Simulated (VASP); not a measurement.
# InGaP2: GW quasiparticle gap, part 3 of 4

Wanted: how far GW moves the Kohn-Sham levels of InGaP2. The cell has space group R3m, a computed entry that need not be the common form of this compound. The start is a computed cell from the Materials Project.

VASP 6.6.1, plane waves and PAW; the level of theory is named at each step.

So far, gap on the k-mesh (eV): step 4 (empty bands, PAW datasets [In_d_GW, Ga_d_GW, P_GW], pseudo …) 0.378.

**5. G0W0, pseudo set GW light**

This step: G0W0 on LDA; plane waves and PAW (In_d_GW, Ga_d_GW, P_GW) (VASP 6.6.1).

One pass of GW corrects the levels to first order, with G and W from the starting orbitals.

The input, INCAR:

```
SYSTEM = InGaP2
PREC = Accurate
ENCUT = 430
ISMEAR = 0
SIGMA = 0.01
LREAL = .FALSE.
GGA = CA
NBANDS = 520
ALGO = EVGW0
NELMGW = 1
ENCUTGW = 180
NOMEGA = 48
PRECFOCK = Fast
NBANDSGW = 32
LWAVE = .FALSE.
LCHARG = .FALSE.
```

The input, POSCAR:

```
InGaP2
1.0
    2.0273717651      1.1705036343      6.6343427726
   -2.0273717651      1.1705036343      6.6343427726
    0.0000000000     -2.3410072687      6.6343427726
In Ga P
1 1 2
Direct
    0.5002564135      0.5002564135      0.5002564135
    0.0003747545      0.0003747545      0.0003747545
    0.1196629077      0.1196629077      0.1196629077
    0.6297049243      0.6297049243      0.6297049243
```

The input, KPOINTS:

```
Automatic mesh
0
Gamma
4 4 4
0 0 0
```

PAW data sets: In_d_GW, Ga_d_GW and P_GW (LDA family, release 64).

Command:

```
mpirun -np 8 vasp_std
```

The program printed:

```text
[banner, memory and clock lines left out]
running    8 mpi-ranks, on    1 nodes
 distrk:  each k-point on    8 cores,    1 groups
 distr:  one band on    1 cores,    8 groups

 POSCAR found type information on POSCAR InGaP
 POSCAR found :  3 types and       4 ions
 [... a notice as in an earlier step ...]

|                                                                             |
|           W    W    AA    RRRRR   N    N  II  N    N   GGGG   !!!           |
|           W    W   A  A   R    R  NN   N  II  NN   N  G    G  !!!           |
|           W    W  A    A  R    R  N N  N  II  N N  N  G       !!!           |
|           W WW W  AAAAAA  RRRRR   N  N N  II  N  N N  G  GGG   !            |
|           WW  WW  A    A  R   R   N   NN  II  N   NN  G    G                |
|           W    W  A    A  R    R  N    N  II  N    N   GGGG   !!!           |
|                                                                             |
|     The default for ENCUTGWSOFT is different in this version of VASP.       |
|     please manually set ENCUTGWSOFT =180 in the INCAR file.                 |
|                                                                             |

 LDA part: xc-table for (Slater(with rela. corr.)+CA(PZ))
 , standard interpolation
 found WAVECAR, reading the header
 POSCAR, INCAR and KPOINTS ok, starting setup
 FFT: planning ... GRIDC
 FFT: planning ... GRID_SOFT
 FFT: planning ... GRID
 reading WAVECAR
 the WAVECAR file was read successfully
 initial charge from wavefunction
 available memory per node:     79.07 GB, setting MAXMEM to     80963

 The Fermi energy was updated, please check that it is located mid-gap
 values below the HOMO (VB) or above the LUMO (CB) will cause erroneous energies
 E-fermi :   3.8469

 calculate exact exchange contribution
 the WAVEDER file was read successfully
|                                                                             |
|           W    W    AA    RRRRR   N    N  II  N    N   GGGG   !!!           |
|           W    W   A  A   R    R  NN   N  II  NN   N  G    G  !!!           |
|           W    W  A    A  R    R  N N  N  II  N N  N  G       !!!           |
|           W WW W  AAAAAA  RRRRR   N  N N  II  N  N N  G  GGG   !            |
|           WW  WW  A    A  R   R   N   NN  II  N   NN  G    G                |
|           W    W  A    A  R    R  N    N  II  N    N   GGGG   !!!           |
|                                                                             |
|     Automatic setting of frequency mesh for GW failed. Frequency mesh       |
|     properly not suitable for determining QP energies. Consider             |
|     increasing number of kpoints.                                           |
|                                                                             |

energies w=
    0.000    0.000    0.241    0.000    0.482    0.000    0.720    0.000
    0.956    0.000    1.188    0.000    1.416    0.000    1.640    0.000
    1.860    0.000    2.075    0.000    2.287    0.000    2.495    0.000
    2.701    0.000    2.904    0.000    3.105    0.000    3.306    0.000
    3.506    0.000    3.708    0.000    3.911    0.000    4.116    0.000
    4.326    0.000    4.540    0.000    4.761    0.000    4.990    0.000
    5.230    0.000    5.480    0.000    5.745    0.000    6.027    0.000
    6.329    0.000    6.655    0.000    7.011    0.000    7.402    0.000
    7.837    0.000    8.324    0.000    8.878    0.000    9.515    0.000
   10.258    0.000   11.139    0.000   12.204    0.000   13.518    0.000
   15.185    0.000   17.367    0.000   20.347    0.000   24.657    0.000
   31.421    0.000   43.527    0.000   71.276    0.000  198.970    0.000
 responsefunction array rank=     536
 LDA part: xc-table for (Slater(with rela. corr.)+CA(PZ))
 , standard interpolation

 min. memory requirement per mpi rank    634.3 MB, per node   5074.4 MB

 allocating   6 responsefunctions rank=   536
 shmem allocating  48 responsefunctions rank=   536
 response function shared by NCSHMEM nodes    1
 Doing            6  frequencies on each core in blocks of           48
NQ=   1    0.0000    0.0000    0.0000,
|.........|.........|.........|.........|.........|.........|.........|.........
 performed       1589000 updates of chi_q(r,r)
 total number of BLAS operations       3504.29 Gflops
NQ=   2    0.2500    0.0000    0.0000,
|.........|.........|.........|.........|.........|.........|.........|.........
 performed       4309000 updates of chi_q(r,r)
 total number of BLAS operations       9344.67 Gflops
NQ=   3    0.5000    0.0000    0.0000,
|.........|.........|.........|.........|.........|.........|.........|.........
 performed       6464000 updates of chi_q(r,r)
 total number of BLAS operations      13793.71 Gflops
NQ=   4    0.2500    0.2500    0.0000,
|.........|.........|.........|.........|.........|.........|.........|.........
 performed       9184000 updates of chi_q(r,r)
 total number of BLAS operations      19724.64 Gflops
NQ=   5    0.5000    0.2500    0.0000,
|.........|.........|.........|.........|.........|.........|.........|.........
 performed      12470000 updates of chi_q(r,r)
 total number of BLAS operations      26779.47 Gflops
NQ=   6   -0.2500    0.2500    0.0000,
|.........|.........|.........|.........|.........|.........|.........|.........
 performed      15423000 updates of chi_q(r,r)
 total number of BLAS operations      33168.98 Gflops
NQ=   7    0.5000    0.5000    0.0000,
|.........|.........|.........|.........|.........|.........|.........|.........
 performed      17578000 updates of chi_q(r,r)
 total number of BLAS operations      37830.69 Gflops
NQ=   8    0.2500    0.2500    0.2500,
|.........|.........|.........|.........|.........|.........|.........|.........
 performed      19400000 updates of chi_q(r,r)
 total number of BLAS operations      41894.71 Gflops
NQ=   9    0.5000    0.2500    0.2500,
|.........|.........|.........|.........|.........|.........|.........|.........
 performed      22120000 updates of chi_q(r,r)
 total number of BLAS operations      47645.24 Gflops
NQ=  10   -0.2500    0.2500    0.2500,
|.........|.........|.........|.........|.........|.........|.........|.........
 performed      24840000 updates of chi_q(r,r)
 total number of BLAS operations      53373.41 Gflops
NQ=  11    0.5000    0.5000    0.2500,
|.........|.........|.........|.........|.........|.........|.........|.........
 performed      27560000 updates of chi_q(r,r)
 total number of BLAS operations      59236.36 Gflops
NQ=  12   -0.2500    0.5000    0.2500,
|.........|.........|.........|.........|.........|.........|.........|.........
 performed      30646000 updates of chi_q(r,r)
 total number of BLAS operations      65609.20 Gflops
NQ=  13    0.5000    0.5000    0.5000,
|.........|.........|.........|.........|.........|.........|.........|.........
 performed      32235000 updates of chi_q(r,r)
 total number of BLAS operations      69261.87 Gflops
 resolving degeneracies of screened two electron integrals

 calculate QP shifts <psi_nk| G(iteration)W_0 |psi_nk>: iteration 1
 entering main loop
```

The job ended after 46 min (8 MPI ranks of AMD EPYC 7R43, shared host; peak memory 5.2 GiB; 6.2 h of CPU time).

Parts of OUTCAR (step 5):

```text
   k-points           NKPTS =     13   k-points in BZ     NKDIM =     64   number of bands    NBANDS=    520

   NELECT =      36.0000    total number of electrons

 E-fermi :   3.8469

 QP shifts <psi_nk| G(iteration)W_0 |psi_nk>: iteration 1
 for sc-GW calculations column KS-energies equals QP-energies in previous step
 and V_xc(KS)=  KS-energies - (<T + V_ion + V_H > + <T+V_H+V_ion>^1  + <V_x>^1)
 k-point   1 :       0.0000    0.0000    0.0000
  band No.  KS-energies  QP-energies   sigma(KS)   V_xc(KS)     V^pw_x(r,r')   Z            occupation Imag(sigma)
    ...
     15       2.4968       2.0003     -12.6208     -11.9385     -13.9420       0.7277       2.0000      -0.1837
     16       3.4621       3.0779     -12.7853     -12.2667     -13.2603       0.7408       2.0000      -0.2179
     17       3.6579       3.1753     -13.0735     -12.4191     -13.9944       0.7374       2.0000      -0.2084
     18       3.6579       3.1753     -13.0735     -12.4191     -13.9944       0.7374       2.0000      -0.2084
     19       4.0359       4.3021     -11.2600     -11.6112      -7.6360       0.7583       0.0000      -0.4156
     20       5.0695       5.2837     -10.7094     -10.9898      -6.5639       0.7636       0.0000      -0.3259
     21       7.3550       7.6152     -10.0993     -10.4453      -5.6040       0.7519       0.0000      -0.3172
     22       7.3550       7.6152     -10.0993     -10.4453      -5.6040       0.7519       0.0000      -0.3172
    ...

 k-point   2 :       0.2500    0.0000    0.0000
  band No.  KS-energies  QP-energies   sigma(KS)   V_xc(KS)     V^pw_x(r,r')   Z            occupation Imag(sigma)
    ...
     15       0.6379       0.1407     -12.2069     -11.5155     -13.9704       0.7191       2.0000      -0.1959
     16       1.9423       1.4429     -12.3153     -11.6250     -13.7746       0.7235       2.0000      -0.1767
     17       2.5600       2.1204     -12.4029     -11.8053     -13.3304       0.7355       2.0000      -0.2074
     18       2.7095       2.2049     -12.5292     -11.8410     -13.7334       0.7333       2.0000      -0.1983
     19       5.7504       6.0061     -10.4669     -10.8077      -6.3201       0.7503       0.0000      -0.3535
     20       6.4605       6.6609     -10.6311     -10.8959      -6.2819       0.7566       0.0000      -0.3075
     21       6.9833       7.1889     -10.0083     -10.2798      -5.6398       0.7572       0.0000      -0.3053
     22       8.4683       8.7211     -10.3821     -10.7270      -5.4170       0.7328       0.0000      -0.3345
    ...

[... 7 parts as in an earlier step ...]

[... 8 further parts left out ...]
```

This step gave:

| Property | Result |
| --- | --- |
| quasiparticle gap on the mesh | 1.127 eV |
| smallest direct quasiparticle gap on the mesh | 1.127 eV |
| gap of the starting orbitals on the mesh | 0.3780 eV |

GW takes the gap from 0.378 to 1.127 eV. Spin-orbit coupling is left out. The value holds for 520 bands, ENCUTGW = 180 eV and this mesh, and isn't shown to be converged in them. VASP warns that the automatic setting of its frequency mesh failed and advises more k points, so the value is in doubt.

**6. Another starting point**

This step: LDA; plane waves and PAW (In_sv_GW, Ga_sv_GW, P_GW) (VASP 6.6.1).

To see what the semicore shells do, the chain is made again with data sets that hold them. A small SIGMA keeps every occupation at zero or full.

The input, INCAR:

```
SYSTEM = InGaP2
PREC = Accurate
ENCUT = 430
EDIFF = 1E-08
NELM = 100
ISMEAR = 0
SIGMA = 0.01
LREAL = .FALSE.
ALGO = Normal
GGA = CA
NBANDS = 32
LORBIT = 11
LWAVE = .TRUE.
LCHARG = .FALSE.
KPAR = 8
```

POSCAR is that of step 5.

KPOINTS is that of step 5.

Potentials, in the order of the species: In_sv_GW, Ga_sv_GW and P_GW (LDA family, release 64).

Command:

```
mpirun -np 8 vasp_std
```

The program printed:

```text
[... set-up lines as in an earlier step ...]
 entering main loop
       N       E                     dE             d eps       ncg     rms          rms(c)
DAV:   1     0.751934924760E+03    0.75193E+03   -0.29314E+04  1416   0.496E+03
DAV:   2     0.639977612653E+02   -0.68794E+03   -0.66544E+03  1312   0.152E+03
DAV:   3    -0.152073603270E+02   -0.79205E+02   -0.78694E+02  1368   0.386E+02
DAV:   4    -0.200106879391E+02   -0.48033E+01   -0.47934E+01  1352   0.866E+01
DAV:   5    -0.204152884175E+02   -0.40460E+00   -0.40449E+00  1320   0.271E+01    0.399E+00
DAV:   6    -0.197952924104E+02    0.62000E+00   -0.20377E+00  1592   0.380E+01    0.197E+00
DAV:   7    -0.197163702963E+02    0.78922E-01   -0.42430E-01  1376   0.907E+00    0.870E-01
DAV:   8    -0.197046988949E+02    0.11671E-01   -0.26489E-02  1576   0.415E+00    0.315E-01
DAV:   9    -0.197031979077E+02    0.15010E-02   -0.50481E-03  1416   0.147E+00    0.537E-02
DAV:  10    -0.197032104801E+02   -0.12572E-04   -0.40532E-04  1544   0.535E-01    0.280E-02
DAV:  11    -0.197032329607E+02   -0.22481E-04   -0.83763E-05  1544   0.122E-01    0.110E-02
DAV:  12    -0.197032356865E+02   -0.27258E-05   -0.10797E-05  1504   0.316E-02    0.254E-03
DAV:  13    -0.197032360311E+02   -0.34463E-06   -0.17688E-06  1528   0.143E-02    0.107E-03
DAV:  14    -0.197032360353E+02   -0.42146E-08   -0.21115E-07  1096   0.633E-03    0.532E-04
DAV:  15    -0.197032360361E+02   -0.74033E-09   -0.35968E-08   832   0.366E-03
   1 F= -.19703236E+02 E0= -.19703236E+02  d E =-.227373-140
 writing wavefunctions
```

Elapsed: 38 s, on 8 MPI ranks; peak memory 2 GiB; 4.9 min of CPU time.

Parts of OUTCAR (step 6):

```text
   k-points           NKPTS =     13   k-points in BZ     NKDIM =     13   number of bands    NBANDS=     32

   NELECT =      52.0000    total number of electrons

 E-fermi :   4.0926

 k-point     1 :       0.0000    0.0000    0.0000
  band No.  band energies     occupation
    ...
     22       2.7353      2.00000
     23       2.7353      2.00000
     24       3.7005      2.00000
     25       3.8972      2.00000
     26       3.8972      2.00000
     27       4.2699      0.00000
     28       5.3062      0.00000
     29       7.5925      0.00000
     30       7.5925      0.00000
     31       7.6524      0.00000
    ...

  Total       -2.8801447     -2.8801447     -3.3736535      0.0000000      0.0000000      0.0000000
  in kB      -48.8505632    -48.8505632    -57.2210399      0.0000000      0.0000000      0.0000000
  external PRESSURE =     -51.6407221 kB  Pullay stress =       0.0000000 kB

 POSITION                                       TOTAL-FORCE (eV/Angst)
 -----------------------------------------------------------------------------------
      0.00000     -0.00000      9.95662         0.000000     -0.000000      0.008005
      0.00000     -0.00000      0.00746         0.000000     -0.000000      0.009652
      0.00000     -0.00000      2.38165         0.000000      0.000000     -0.023484
      0.00000     -0.00000     12.53303         0.000000     -0.000000      0.005827
 -----------------------------------------------------------------------------------
    total drift:                               -0.000000      0.000000      0.007091

  FREE ENERGIE OF THE ION-ELECTRON SYSTEM (eV)
  ---------------------------------------------------
  free  energy   TOTEN  =       -19.7032360361 eV

  energy  without entropy=      -19.7032360361  energy(sigma->0) =      -19.70323604

[... 7 parts as in an earlier step ...]

[... 9 further parts left out ...]
```

This step gave:

- free energy (TOTEN): -19.70 eV
- Fermi energy: 4.093 eV
- pressure: -5.164 GPa
- gap on the k-mesh: 0.3727 eV
- least direct gap on the k-mesh: 0.3727 eV

The run ends at a pressure of -5.16 GPa, with forces up to 0.023 eV/Å.

**7. Empty bands, pseudo set GW sv**

The empty bands are made again, for the run that follows.

The input, INCAR:

```
SYSTEM = InGaP2
PREC = Accurate
ENCUT = 430
ISMEAR = 0
SIGMA = 0.01
LREAL = .FALSE.
GGA = CA
NBANDS = 520
ALGO = Exact
NELM = 1
LWAVE = .TRUE.
LCHARG = .FALSE.
LOPTICS = .TRUE.
NEDOS = 1000
CSHIFT = 0.1
```

POSCAR is that of step 6.

KPOINTS is that of step 6.

Command:

```
mpirun -np 8 vasp_std
```

The program printed:

```text
[banner, memory and clock lines left out]
running    8 mpi-ranks, on    1 nodes
[...]
[... a notice as in an earlier step ...]

 LDA part: xc-table for (Slater(with rela. corr.)+CA(PZ))
 , standard interpolation
 found WAVECAR, reading the header
  number of bands has changed, file:    32 present:   520
  trying to continue reading WAVECAR, but it might fail
 POSCAR, INCAR and KPOINTS ok, starting setup
[...]
reading WAVECAR
 random initialization beyond band           32
 the WAVECAR file was read successfully
 initial charge from wavefunction
 entering main loop
       N       E                     dE             d eps       ncg     rms          rms(c)
DIA:   1    -0.197032360402E+02   -0.19703E+02    0.00000E+00     0   0.000E+00
   1 F= -.19703236E+02 E0= -.19703236E+02  d E =-.359077E-51
 writing wavefunctions
 optical routines
 imaginary and real dielectric function
 recalculating local potential from charge density
 direction            1
 direction            2
 direction            3
```

Elapsed: 77 s, on 8 MPI ranks; peak memory 2.5 GiB; 10 min of CPU time.

OUTCAR, selected parts (step 7):

```text
  Total       -2.8835203     -2.8835203     -3.3769066      0.0000000      0.0000000      0.0000000
  in kB      -48.9078178    -48.9078178    -57.2762157      0.0000000      0.0000000      0.0000000
  external PRESSURE =     -51.6972838 kB  Pullay stress =       0.0000000 kB

 POSITION                                       TOTAL-FORCE (eV/Angst)
 -----------------------------------------------------------------------------------
      0.00000     -0.00000      9.95662         0.000000     -0.000000      0.008101
      0.00000     -0.00000      0.00746         0.000000     -0.000000      0.008733
      0.00000     -0.00000      2.38165         0.000000      0.000000     -0.023092
      0.00000     -0.00000     12.53303         0.000000     -0.000000      0.006257
 -----------------------------------------------------------------------------------
    total drift:                               -0.000000      0.000000      0.005456

  FREE ENERGIE OF THE ION-ELECTRON SYSTEM (eV)
  ---------------------------------------------------
  free  energy   TOTEN  =       -19.7032360402 eV

  energy  without entropy=      -19.7032360402  energy(sigma->0) =      -19.70323604

[... 2 parts as in an earlier step ...]

[... 1 further part left out ...]
[key lines of the parts left out:]
E-fermi :   4.0020
```

**Following up the warning on the frequency grid**

The log of the run of step 5 flags a fault:

```text
 -----------------------------------------------------------------------------
|                                                                             |
|           W    W    AA    RRRRR   N    N  II  N    N   GGGG   !!!           |
|           W    W   A  A   R    R  NN   N  II  NN   N  G    G  !!!           |
|           W    W  A    A  R    R  N N  N  II  N N  N  G       !!!           |
|           W WW W  AAAAAA  RRRRR   N  N N  II  N  N N  G  GGG   !            |
|           WW  WW  A    A  R   R   N   NN  II  N   NN  G    G                |
|           W    W  A    A  R    R  N    N  II  N    N   GGGG   !!!           |
|                                                                             |
|     Automatic setting of frequency mesh for GW failed. Frequency mesh       |
|     properly not suitable for determining QP energies. Consider             |
|     increasing number of kpoints.                                           |
|                                                                             |
 -----------------------------------------------------------------------------
```

The input set NOMEGA = 48 and nothing else about the grid, which reaches 199 eV with a spacing of 0.74 eV near 10 eV. Its first step, 0.24 eV, is too large beside a starting gap of 0.38 eV. The warning suggests more k points, but the grid itself can be refined on the same mesh. Unless CSHIFT is set, fewer frequencies also mean a wider broadening of the response, and a wide broadening shifts the quasiparticle levels.

The cure is more frequencies, with the end of the grid's dense part (OMEGAMAX) set by hand. CSHIFT is fixed as well, or the broadening would change with every grid. After a fresh ground state and empty bands, the GW step runs with these changes:

```diff
-NOMEGA = 48
+NOMEGA = 384
+MAXMEM = 1400
+OMEGAMAX = 30
+CSHIFT = 0.2
```

MAXMEM only caps each rank's memory. Started by `mpirun -np 26 vasp_std`, it gives these band edges in OUTCAR:

```text
 k-point   1 :       0.0000    0.0000    0.0000
  band No.  KS-energies  QP-energies   sigma(KS)   V_xc(KS)     V^pw_x(r,r')   Z            occupation Imag(sigma)
    ...
     18       3.6579       3.2283     -13.0055     -12.4191     -13.9944       0.7325       2.0000       0.0145
     19       4.0359       4.3308     -11.2181     -11.6112      -7.6360       0.7504       0.0000      -0.0633
```

The series that tests it:

| run | NOMEGA | OMEGAMAX (eV) | CSHIFT (eV) | spacing near 10 eV (eV) | grid warning | gap (eV) | wall time |
| --- | --- | --- | --- | --- | --- | --- | --- |
| first run | 48 | default | default | 0.74 | yes | 1.127 | 46 min |
| the same again | 48 | default | default | 0.74 | yes | 1.127 | 19 min |
| test | 192 | 30 | 0.4 | 0.13 | no | 1.144 | 19 min |
| test | 192 | 30 | 0.2 | 0.13 | no | 1.105 | 20 min |
| rerun | 384 | 30 | 0.2 | 0.15 | no | 1.103 | 23 min |
| test | 384 | 30 | 0.1 | 0.15 | no | 1.083 | 24 min |

Doubling the grid from 192 to 384 points moves the gap by 2 meV, and the warning is gone. By the logs the larger grid is no finer near 10 eV, so it doesn't test the spacing there. Halving the broadening from 0.4 to 0.2 eV moves it by 39 meV, and halving it again by 19 meV. Apart from that spacing, the rerun is converged in the frequency integration to about 0.05 eV. Differences are taken before rounding. The first run was on 8 MPI ranks of AMD EPYC 7R43 (Zen 3), shared host. The new runs used another build of VASP 6.6.1, on 26 MPI ranks of AMD EPYC (Zen 3) in a virtual machine, shared host.

The gap goes from 1.127 to 1.103 eV. So the coarse grid happened to matter little here, which only the rerun could show. The reruns keep the bands, response cutoff and k mesh of the first, so they say nothing about convergence in those.

(Continued in part 4 of 4.)

[Lines on the potential files, build, host, timing and source positions are cut from VASP's logs without a mark.]

[Logs are printed without paths, hosts, clocks, repeated set-up lines and the standing remarks that a program may print on its own settings, such as how far it seeks lower states.]

[Hosts, paths, dates, database ids (printed as entryN), source tags and the programs' standing remarks are cut or masked in the printed files.]

[Pressures printed for these runs are not shown converged in the cutoff: they can be off by several GPa and have the wrong sign.]

[In band tables of VASP the shares of atoms and orbitals are scaled to a sum of 1 inside the atoms' spheres.]
